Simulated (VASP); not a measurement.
# Electronic screening in Si, part 5 of 6

Aim: the electronic dielectric tensor of Si by several methods and functionals. The cell has space group Fd-3m, a computed entry that need not be the common form of this compound. The start is a computed cell from the Materials Project.

VASP 6.6.1, plane waves and PAW; the level of theory is named at each step.

So far, mean electronic dielectric tensor with local fields: step 3 (DFPT at PBE) 13.6; step 4 (finite field at PBE) 12.8; step 5 (finite field at r2SCAN) 11.6.

## 7. Finite field at HSE06

This step: HSE06; plane waves and PAW (Si) (VASP 6.6.1).

Perturbation theory isn't at hand for every functional, but a small finite field (LCALCEPS) is; this run is at HSE06.

Contents of INCAR:

```
SYSTEM = Si
PREC = Accurate
ENCUT = 400
EDIFF = 1E-08
NELM = 100
ISMEAR = 0
SIGMA = 0.01
LREAL = .FALSE.
ALGO = Normal
LHFCALC = .TRUE.
AEXX = 0.25
GGA = PE
HFSCREEN = 0.2
LASPH = .TRUE.
NBANDS = 10
PRECFOCK = Fast
LWAVE = .FALSE.
LCHARG = .FALSE.
KPAR = 2
LCALCEPS = .TRUE.
EFIELD_PEAD = 0.005 0.005 0.005
```

Contents of POSCAR:

```
Si
1.0
    0.0000000000      2.7218511865      2.7218511865
    2.7218511865      0.0000000000      2.7218511865
    2.7218511865      2.7218511865      0.0000000000
Si
2
Direct
    0.5000000000      0.5000000000      0.5000000000
    0.7500000000      0.7500000000      0.7500000000
```

Contents of KPOINTS:

```
Automatic mesh
0
Gamma
6 6 6
0 0 0
```

PAW data sets: Si (PBE family, release 64).

The run starts from files that an earlier step left in the folder.

Launch:

```
> mpirun -np 2 vasp_std
```

The program printed:

```text
[banner, memory and clock lines left out]
running    2 mpi-ranks, on    1 nodes
 distrk:  each k-point on    1 cores,    2 groups
 distr:  one band on    1 cores,    1 groups

 POSCAR found type information on POSCAR Si
 POSCAR found :  1 types and       2 ions
 LDA part: xc-table for (Slater+PW92), standard interpolation
 found WAVECAR, reading the header
 POSCAR, INCAR and KPOINTS ok, starting setup
 FFT: planning ... GRIDC
 FFT: planning ... GRID_SOFT
 FFT: planning ... GRID
 reading WAVECAR
 the WAVECAR file was read successfully
 initial charge from wavefunction
 entering main loop
       N       E                     dE             d eps       ncg     rms          rms(c)
DAV:   1    -0.125654775283E+02   -0.12565E+02   -0.40112E-01   330   0.405E+00    0.349E+00
DAV:   2    -0.125678641399E+02   -0.23866E-02   -0.67943E-03   372   0.633E-01    0.226E+00
DAV:   3    -0.125673819494E+02    0.48219E-03   -0.26839E-04   348   0.106E-01    0.133E+00
DAV:   4    -0.125671879732E+02    0.19398E-03   -0.46123E-05   348   0.419E-02    0.765E-01
DAV:   5    -0.125671227178E+02    0.65255E-04   -0.17177E-05   346   0.251E-02    0.437E-01
DAV:   6    -0.125671002189E+02    0.22499E-04   -0.63507E-06   342   0.152E-02    0.249E-01
DAV:   7    -0.125670927519E+02    0.74669E-05   -0.22555E-06   364   0.903E-03    0.141E-01
DAV:   8    -0.125670901676E+02    0.25844E-05   -0.90444E-07   346   0.579E-03    0.794E-02
DAV:   9    -0.125670895671E+02    0.60048E-06   -0.27085E-07   372   0.310E-03    0.448E-02
DAV:  10    -0.125670894522E+02    0.11490E-06   -0.94591E-08   352   0.182E-03    0.253E-02
DAV:  11    -0.125670895110E+02   -0.58803E-07   -0.20480E-08   316   0.101E-03    0.150E-02
DAV:  12    -0.125670895442E+02   -0.33180E-07   -0.92356E-09   178   0.595E-04    0.878E-03
DAV:  13    -0.125670895702E+02   -0.26045E-07   -0.48751E-09   164   0.412E-04    0.497E-03
DAV:  14    -0.125670895916E+02   -0.21349E-07   -0.14451E-09   168   0.212E-04    0.281E-03
DAV:  15    -0.125670896067E+02   -0.15141E-07   -0.49094E-10   160   0.116E-04    0.160E-03
DAV:  16    -0.125670896158E+02   -0.91085E-08   -0.21311E-10   160   0.713E-05
       N       E                     dE             d eps       ncg     rms          rms(c)
SDA:   1    -0.125670894154E+02   -0.12567E+02   -0.34359E-11   680   0.859E-11   0.000E+00
DMP:   2    -0.125670894317E+02   -0.16326E-07   -0.34914E-10   680   0.878E-10  -0.133E-11
DMP:   3    -0.125670894320E+02   -0.28834E-09   -0.21247E-10   680   0.333E-10   0.519E-10
 final diagonalization occupied
 p_tot=( -0.163E+02 -0.163E+02 -0.163E+02 )
       N       E                     dE             d eps       ncg     rms          rms(c)
 p_tot=( -0.163E+02 -0.163E+02 -0.163E+02 )
dp_tot=(  0.000E+00  0.000E+00  0.000E+00 )  diag[e(oo)]=(  1.00000    ---      ---   )
SDA:   1    -0.125670894320E+02   -0.31110E-09   -0.11867E-04   680   0.297E-04   0.000E+00
 p_tot=( -0.163E+02 -0.163E+02 -0.163E+02 )
dp_tot=(  0.237E-02  0.583E-05  0.583E-05 )  diag[e(oo)]=(  3.12975    ---      ---   )
DMP:   2    -0.125670994235E+02   -0.99915E-05   -0.10207E-04   680   0.150E-04   0.203E-04
 p_tot=( -0.163E+02 -0.163E+02 -0.163E+02 )
dp_tot=(  0.523E-02  0.125E-04  0.125E-04 )  diag[e(oo)]=(  5.69272    ---      ---   )
DMP:   3    -0.125671073451E+02   -0.79216E-05   -0.56732E-05   680   0.686E-05   0.141E-04
 p_tot=( -0.163E+02 -0.163E+02 -0.163E+02 )
dp_tot=(  0.752E-02  0.175E-04  0.175E-04 )  diag[e(oo)]=(  7.74962    ---      ---   )
DMP:   4    -0.125671117537E+02   -0.44086E-05   -0.32313E-05   680   0.400E-05   0.786E-05
 p_tot=( -0.163E+02 -0.163E+02 -0.163E+02 )
dp_tot=(  0.900E-02  0.202E-04  0.202E-04 )  diag[e(oo)]=(  9.07299    ---      ---   )
DMP:   5    -0.125671143152E+02   -0.25615E-05   -0.18002E-05   680   0.204E-05   0.473E-05
 p_tot=( -0.163E+02 -0.163E+02 -0.163E+02 )
dp_tot=(  0.984E-02  0.213E-04  0.213E-04 )  diag[e(oo)]=(  9.82698    ---      ---   )
DMP:   6    -0.125671156928E+02   -0.13776E-05   -0.81577E-06   680   0.801E-06   0.238E-05
 p_tot=( -0.163E+02 -0.163E+02 -0.163E+02 )
dp_tot=(  0.103E-01  0.218E-04  0.218E-04 )  diag[e(oo)]=( 10.25736    ---      ---   )
DMP:   7    -0.125671162793E+02   -0.58643E-06   -0.30928E-06   680   0.310E-06   0.891E-06
 p_tot=( -0.163E+02 -0.163E+02 -0.163E+02 )
dp_tot=(  0.106E-01  0.220E-04  0.220E-04 )  diag[e(oo)]=( 10.53194    ---      ---   )
DMP:   8    -0.125671164883E+02   -0.20905E-06   -0.11423E-06   680   0.145E-06   0.270E-06
 p_tot=( -0.163E+02 -0.163E+02 -0.163E+02 )
dp_tot=(  0.108E-01  0.223E-04  0.223E-04 )  diag[e(oo)]=( 10.72091    ---      ---   )
DMP:   9    -0.125671165600E+02   -0.71734E-07   -0.42949E-07   680   0.698E-07   0.724E-07
 p_tot=( -0.163E+02 -0.163E+02 -0.163E+02 )
dp_tot=(  0.110E-01  0.224E-04  0.224E-04 )  diag[e(oo)]=( 10.84091    ---      ---   )
DMP:  10    -0.125671165841E+02   -0.24102E-07   -0.17188E-07   680   0.364E-07   0.127E-07
 p_tot=( -0.163E+02 -0.163E+02 -0.163E+02 )
dp_tot=(  0.110E-01  0.225E-04  0.225E-04 )  diag[e(oo)]=( 10.89812    ---      ---   )
DMP:  11    -0.125671165936E+02   -0.94561E-08   -0.10496E-07   680   0.243E-07   0.366E-08
 p_tot=( -0.163E+02 -0.163E+02 -0.163E+02 )
dp_tot=(  0.110E-01  0.225E-04  0.225E-04 )  diag[e(oo)]=( 10.90642    ---      ---   )
DMP:  12    -0.125671166007E+02   -0.71422E-08   -0.82293E-08   680   0.159E-07   0.892E-08
 final diagonalization full
 p_tot=( -0.163E+02 -0.163E+02 -0.163E+02 )
dp_tot=(  0.110E-01  0.225E-04  0.225E-04 )  diag[e(oo)]=( 10.88575    ---      ---   )
       N       E                     dE             d eps       ncg     rms          rms(c)
SDA:   1    -0.125670894322E+02    0.27161E-04   -0.31653E-11   680   0.791E-11   0.000E+00
DMP:   2    -0.125670894323E+02   -0.11880E-10   -0.20970E-11   680   0.334E-11   0.499E-11
 final diagonalization occupied
 p_tot=( -0.163E+02 -0.163E+02 -0.163E+02 )
       N       E                     dE             d eps       ncg     rms          rms(c)
 p_tot=( -0.163E+02 -0.163E+02 -0.163E+02 )
dp_tot=(  0.000E+00  0.000E+00  0.000E+00 )  diag[e(oo)]=(    ---    1.00000    ---   )
SDA:   1    -0.125670894323E+02   -0.58833E-11   -0.11867E-04   680   0.297E-04   0.000E+00
 p_tot=( -0.163E+02 -0.163E+02 -0.163E+02 )
dp_tot=(  0.583E-05  0.237E-02  0.583E-05 )  diag[e(oo)]=(    ---    3.12975    ---   )
DMP:   2    -0.125670994235E+02   -0.99912E-05   -0.10207E-04   680   0.150E-04   0.203E-04
 p_tot=( -0.163E+02 -0.163E+02 -0.163E+02 )
dp_tot=(  0.125E-04  0.523E-02  0.125E-04 )  diag[e(oo)]=(    ---    5.69271    ---   )
DMP:   3    -0.125671073451E+02   -0.79216E-05   -0.56732E-05   680   0.686E-05   0.141E-04
 p_tot=( -0.163E+02 -0.163E+02 -0.163E+02 )
dp_tot=(  0.175E-04  0.752E-02  0.175E-04 )  diag[e(oo)]=(    ---    7.74961    ---   )
DMP:   4    -0.125671117535E+02   -0.44085E-05   -0.32313E-05   680   0.400E-05   0.786E-05
 p_tot=( -0.163E+02 -0.163E+02 -0.163E+02 )
dp_tot=(  0.202E-04  0.900E-02  0.202E-04 )  diag[e(oo)]=(    ---    9.07299    ---   )
DMP:   5    -0.125671143151E+02   -0.25615E-05   -0.18002E-05   680   0.204E-05   0.473E-05
 p_tot=( -0.163E+02 -0.163E+02 -0.163E+02 )
dp_tot=(  0.213E-04  0.984E-02  0.213E-04 )  diag[e(oo)]=(    ---    9.82698    ---   )
DMP:   6    -0.125671156929E+02   -0.13778E-05   -0.81577E-06   680   0.801E-06   0.238E-05
 p_tot=( -0.163E+02 -0.163E+02 -0.163E+02 )
dp_tot=(  0.218E-04  0.103E-01  0.218E-04 )  diag[e(oo)]=(    ---   10.25736    ---   )
DMP:   7    -0.125671162794E+02   -0.58657E-06   -0.30928E-06   680   0.310E-06   0.891E-06
 p_tot=( -0.163E+02 -0.163E+02 -0.163E+02 )
dp_tot=(  0.220E-04  0.106E-01  0.220E-04 )  diag[e(oo)]=(    ---   10.53194    ---   )
DMP:   8    -0.125671164888E+02   -0.20934E-06   -0.11423E-06   680   0.145E-06   0.270E-06
 p_tot=( -0.163E+02 -0.163E+02 -0.163E+02 )
dp_tot=(  0.223E-04  0.108E-01  0.223E-04 )  diag[e(oo)]=(    ---   10.72092    ---   )
DMP:   9    -0.125671165606E+02   -0.71809E-07   -0.42949E-07   680   0.698E-07   0.724E-07
 p_tot=( -0.163E+02 -0.163E+02 -0.163E+02 )
dp_tot=(  0.224E-04  0.110E-01  0.224E-04 )  diag[e(oo)]=(    ---   10.84092    ---   )
DMP:  10    -0.125671165848E+02   -0.24170E-07   -0.17188E-07   680   0.364E-07   0.127E-07
 p_tot=( -0.163E+02 -0.163E+02 -0.163E+02 )
dp_tot=(  0.225E-04  0.110E-01  0.225E-04 )  diag[e(oo)]=(    ---   10.89812    ---   )
DMP:  11    -0.125671165943E+02   -0.95276E-08   -0.10496E-07   680   0.243E-07   0.366E-08
 p_tot=( -0.163E+02 -0.163E+02 -0.163E+02 )
dp_tot=(  0.225E-04  0.110E-01  0.225E-04 )  diag[e(oo)]=(    ---   10.90642    ---   )
DMP:  12    -0.125671166015E+02   -0.71862E-08   -0.82293E-08   680   0.159E-07   0.892E-08
 final diagonalization full
 p_tot=( -0.163E+02 -0.163E+02 -0.163E+02 )
dp_tot=(  0.225E-04  0.110E-01  0.225E-04 )  diag[e(oo)]=(    ---   10.88576    ---   )
       N       E                     dE             d eps       ncg     rms          rms(c)
SDA:   1    -0.125670894323E+02    0.27162E-04   -0.38449E-12   680   0.961E-12   0.000E+00
DMP:   2    -0.125670894322E+02    0.34419E-10   -0.28814E-12   680   0.472E-12   0.651E-12
 final diagonalization occupied
 p_tot=( -0.163E+02 -0.163E+02 -0.163E+02 )
       N       E                     dE             d eps       ncg     rms          rms(c)
 p_tot=( -0.163E+02 -0.163E+02 -0.163E+02 )
dp_tot=(  0.000E+00  0.000E+00  0.000E+00 )  diag[e(oo)]=(    ---      ---    1.00000 )
SDA:   1    -0.125670894322E+02    0.50704E-10   -0.11867E-04   680   0.297E-04   0.000E+00
 p_tot=( -0.163E+02 -0.163E+02 -0.163E+02 )
dp_tot=(  0.583E-05  0.583E-05  0.237E-02 )  diag[e(oo)]=(    ---      ---    3.12975 )
DMP:   2    -0.125670994233E+02   -0.99911E-05   -0.10207E-04   680   0.150E-04   0.203E-04
 p_tot=( -0.163E+02 -0.163E+02 -0.163E+02 )
dp_tot=(  0.125E-04  0.125E-04  0.523E-02 )  diag[e(oo)]=(    ---      ---    5.69272 )
DMP:   3    -0.125671073450E+02   -0.79217E-05   -0.56732E-05   680   0.686E-05   0.141E-04
 p_tot=( -0.163E+02 -0.163E+02 -0.163E+02 )
dp_tot=(  0.175E-04  0.175E-04  0.752E-02 )  diag[e(oo)]=(    ---      ---    7.74962 )
DMP:   4    -0.125671117538E+02   -0.44088E-05   -0.32313E-05   680   0.400E-05   0.786E-05
 p_tot=( -0.163E+02 -0.163E+02 -0.163E+02 )
dp_tot=(  0.202E-04  0.202E-04  0.900E-02 )  diag[e(oo)]=(    ---      ---    9.07299 )
DMP:   5    -0.125671143154E+02   -0.25616E-05   -0.18002E-05   680   0.204E-05   0.473E-05
 p_tot=( -0.163E+02 -0.163E+02 -0.163E+02 )
dp_tot=(  0.213E-04  0.213E-04  0.984E-02 )  diag[e(oo)]=(    ---      ---    9.82698 )
DMP:   6    -0.125671156928E+02   -0.13774E-05   -0.81577E-06   680   0.801E-06   0.238E-05
 p_tot=( -0.163E+02 -0.163E+02 -0.163E+02 )
dp_tot=(  0.218E-04  0.218E-04  0.103E-01 )  diag[e(oo)]=(    ---      ---   10.25737 )
DMP:   7    -0.125671162790E+02   -0.58623E-06   -0.30928E-06   680   0.310E-06   0.891E-06
 p_tot=( -0.163E+02 -0.163E+02 -0.163E+02 )
dp_tot=(  0.220E-04  0.220E-04  0.106E-01 )  diag[e(oo)]=(    ---      ---   10.53194 )
DMP:   8    -0.125671164877E+02   -0.20867E-06   -0.11423E-06   680   0.145E-06   0.270E-06
 p_tot=( -0.163E+02 -0.163E+02 -0.163E+02 )
dp_tot=(  0.223E-04  0.223E-04  0.108E-01 )  diag[e(oo)]=(    ---      ---   10.72091 )
DMP:   9    -0.125671165592E+02   -0.71556E-07   -0.42949E-07   680   0.698E-07   0.724E-07
 p_tot=( -0.163E+02 -0.163E+02 -0.163E+02 )
dp_tot=(  0.224E-04  0.224E-04  0.110E-01 )  diag[e(oo)]=(    ---      ---   10.84091 )
DMP:  10    -0.125671165832E+02   -0.23988E-07   -0.17188E-07   680   0.364E-07   0.127E-07
 p_tot=( -0.163E+02 -0.163E+02 -0.163E+02 )
dp_tot=(  0.225E-04  0.225E-04  0.110E-01 )  diag[e(oo)]=(    ---      ---   10.89811 )
DMP:  11    -0.125671165925E+02   -0.93165E-08   -0.10496E-07   680   0.243E-07   0.366E-08
 p_tot=( -0.163E+02 -0.163E+02 -0.163E+02 )
dp_tot=(  0.225E-04  0.225E-04  0.110E-01 )  diag[e(oo)]=(    ---      ---   10.90641 )
DMP:  12    -0.125671165996E+02   -0.70482E-08   -0.82295E-08   680   0.159E-07   0.892E-08
 final diagonalization full
 p_tot=( -0.163E+02 -0.163E+02 -0.163E+02 )
dp_tot=(  0.225E-04  0.225E-04  0.110E-01 )  diag[e(oo)]=(    ---      ---   10.88574 )
   1 F= -.12567117E+02 E0= -.12567117E+02  d E =-.699334E-12
```

Wall time 10 min (2 MPI ranks of Intel Xeon 6975P-C (Granite Rapids), shared host); peak memory 0.64 GiB; 20 min of CPU time.

From OUTCAR (step 7):

```text
   k-points           NKPTS =     16   k-points in BZ     NKDIM =    216   number of bands    NBANDS=     10

   NELECT =       8.0000    total number of electrons

  exchange ACFDT corr.  =        -0.00000000  see jH, gK, PRB 81, 115126

 Total electronic dipole moment: p[elc]=(     0.00002     0.00002     0.01102 ) |e| Angst

 MACROSCOPIC STATIC DIELECTRIC TENSOR (including local field effects)
 ------------------------------------------------------
          10.885752     0.000000    -0.000000
           0.000000    10.885752     0.000000
           0.000000     0.000000    10.885752
 ------------------------------------------------------

 PIEZOELECTRIC TENSOR (including local field effects) (C/m^2)
          XX          YY          ZZ          XY          YZ          ZX
  --------------------------------------------------------------------------------
  x     0.00000     0.00000     0.00000     0.00000     0.00000     0.00000
  y     0.00000     0.00000     0.00000     0.00000     0.00000     0.00000
  z     0.00000     0.00000     0.00000     0.00000     0.00000     0.00000

 BORN EFFECTIVE CHARGES (including local field effects) (in |e|, cummulative output)
 ---------------------------------------------------------------------------------
 ion    1
    1     0.00000     0.00000     0.00000
    2     0.00000    -0.00000     0.00000
    3     0.00000    -0.00000    -0.00000
 ion    2
    1    -0.00000     0.00000    -0.00000
    2    -0.00000     0.00000     0.00000
    3    -0.00000     0.00000     0.00000

 POSITION                                       TOTAL-FORCE (eV/Angst)
 -----------------------------------------------------------------------------------
      2.72185      2.72185      2.72185         0.000000      0.000000      0.000000
      4.08278      4.08278      4.08278        -0.000000     -0.000000     -0.000000
 -----------------------------------------------------------------------------------
    total drift:                               -0.000000     -0.000000     -0.000000

[... 9 parts as in an earlier step ...]

[... 2 further parts left out ...]
```

Electronic dielectric tensor with local fields:

```
10.89  0.00  0.00
 0.00 10.89  0.00
 0.00  0.00 10.89
```

The Born effective charge vanishes on all sites.

The mean electronic (clamped-ion) dielectric constant is 10.9, -6.4 % against the run before.

## A check: the field's strength, and how tightly its response was converged

The main run discussed here is shown in an earlier part, not in this one.

The log of the dielectric run of Si at r2SCAN has this warning:

```text
 -----------------------------------------------------------------------------
|                                                                             |
|           W    W    AA    RRRRR   N    N  II  N    N   GGGG   !!!           |
|           W    W   A  A   R    R  NN   N  II  NN   N  G    G  !!!           |
|           W    W  A    A  R    R  N N  N  II  N N  N  G       !!!           |
|           W WW W  AAAAAA  RRRRR   N  N N  II  N  N N  G  GGG   !            |
|           WW  WW  A    A  R   R   N   NN  II  N   NN  G    G                |
|           W    W  A    A  R    R  N    N  II  N    N   GGGG   !!!           |
|                                                                             |
|     One or more components of EFIELD_PEAD are too large for comfort. In     |
|     all probability, you are too near to the onset of Zener tunneling.      |
|                                                                             |
|          e |E dot A_1| =  0.00000 > 1/10, E_g/N_1 =  0.00888                |
|          e |E dot A_2| =  0.01361 > 1/10, E_g/N_2 =  0.00888                |
|          e |E dot A_3| =  0.01361 > 1/10, E_g/N_3 =  0.00888                |
|                                                                             |
|     Possible SOLUTIONS:                                                     |
|      ) Choose a smaller electric field.                                     |
|      ) Use a less dense grid of k-points.                                   |
|                                                                             |
 -----------------------------------------------------------------------------
```

A finite field only has a stable state while its potential drop over the cells that the k mesh samples stays well below the gap. This field is past VASP's margin for that.

The rerun applies a weaker field. A weak field changes the energy so little that EDIFF has to be far tighter too. Changes to INCAR:

```diff
-EDIFF = 1E-08
+EDIFF = 1E-11
-NELM = 100
+NELM = 500
-EFIELD_PEAD = 0.005 0.005 0.005
+EFIELD_PEAD = 0.001 0.001 0.001
```

The runs side by side:

| run | field (eV/Å) | ε∞ xx | wall time |
| --- | --- | --- | --- |
| first run | 0.005 | 11.634 | 11 min |
| tighter thresholds | 0.005 | 11.542 | 19 min |
| test | 0.002 | 11.542 | 17 min |
| rerun | 0.001 | 11.549 | 9.3 min |

The last two rows agree within 0.007 in ε∞, so these results are converged in this setting to about that. The warning on the field is gone from the rerun's log. The first run was on 2 MPI ranks of Intel Xeon 6975P-C (Granite Rapids), shared host. The new runs used another build of VASP 6.6.1, on 4 MPI ranks of AMD EPYC (Zen 4) in a virtual machine, shared host.

Other runs of this study shared this setting, and were rerun too:

| run | quantity | first | rerun | wall time, on various hosts |
| --- | --- | --- | --- | --- |
| PBE dielectric run, with tighter thresholds too in the rerun | ε∞ xx | 12.811 | 12.761 | 10 min (2 ranks) → 10 min (4 ranks) |

ε∞ xx goes from 11.634 to 11.549 (-0.7 %). The second row already has most of that change, so it comes mainly from how the first run was converged. The other numbers above are still those of the first settings.

(Continued in part 6 of 6.)

[Lines on the potential files, build, host, timing and source positions are cut from VASP's logs without a mark.]

[Logs are printed without paths, hosts, clocks, repeated set-up lines and the standing remarks that a program may print on its own settings, such as how far it seeks lower states.]

[Hosts, paths, dates, database ids (printed as entryN), source tags and the programs' standing remarks are cut or masked in the printed files.]
